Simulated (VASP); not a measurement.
MgO:

```
Mg O
1.0
     3.35310    0.00000    0.00000
    -1.67655    2.90387    0.00000
     0.00000    0.00000    4.84910
Mg O
2 2
Cartesian
  0.0000 1.9359 0.0105
  1.6766 0.9680 2.4350
  0.0000 1.9359 1.9515
  1.6766 0.9680 4.3760
```

This cell differs from its parent crystal: ratio of the length along z to the lengths across it x 0.96, volume and fractional coordinates fixed.

Base run:

| Property | Result |
| --- | --- |
| Program | VASP 6.6.1 |
| Functional | LDA |
| Potentials or basis | VASP PAW LDA potentials, release 64 (Mg, O) |
| Cutoff | 520 eV |
| k mesh | 9 × 9 × 6 |
| Occupations | gaussian, width 0.05 eV |
| Spin | no spin polarisation |

Its results: band gap on the k mesh 3.30 eV, direct; pressure -5.6 GPa; largest force 0.401 eV/Å.

The run is repeated on the same cell with these changes: potentials or basis from VASP PAW LDA potentials, release 64 (Mg, O) to VASP PAW LDA potentials, release 64 (Mg_sv, O); cutoff from 520 eV to 600 eV; further incar settings from ALGO = Normal; EDIFF = 1e-06; NBANDS = 16 to ALGO = Normal; EDIFF = 1e-06; NBANDS = 24; valence electrons from 16 to 32. What comes out?

Band gap on the k mesh 3.31 eV, direct; pressure -4.2 GPa; largest force 0.420 eV/Å.

Caveats: the cutoff is under 1.25 times the usual one of these potentials, so pressure, stress and relaxed cells hold a basis-set (Pulay) error (some runs).

A k mesh can miss the band edges.

A second look at the settings:

A setting needs another look in one of the VASP runs behind these results (MgO, LDA, 9×9×6 mesh, Mg_sv). ENCUT = 600 eV leaves little margin over the default cutoff (ENMAX) of the Mg_sv potential. An incomplete basis shows most in the stress, where it acts as a false pressure (Pulay stress), and so also in a relaxed cell. The usual choice for stresses is about 1.3 times the largest ENMAX.

The run was repeated with this line in the INCAR, and nothing else changed:

```
ENCUT = 650
```

|  | first run | second run |
| --- | --- | --- |
| pressure (GPa) | -4.25 | -4.56 |
| gap on the k mesh (eV) | 3.31 | 3.31 |
| largest force on an atom (eV/Å) | 0.420 | 0.420 |

With the change the pressure falls by 0.31 GPa. As far as this setting goes, the second run's values are the better ones. The other settings and the input cell are as before, and weren't tested.

Both runs used VASP 6.6.1, the later one in a build with local bug fixes that don't change this comparison. The second took 23 s on one core of an Intel Xeon 6975P-C, on a shared host.

The runs were started with `mpirun -np 1 vasp_std > vasp.out`.
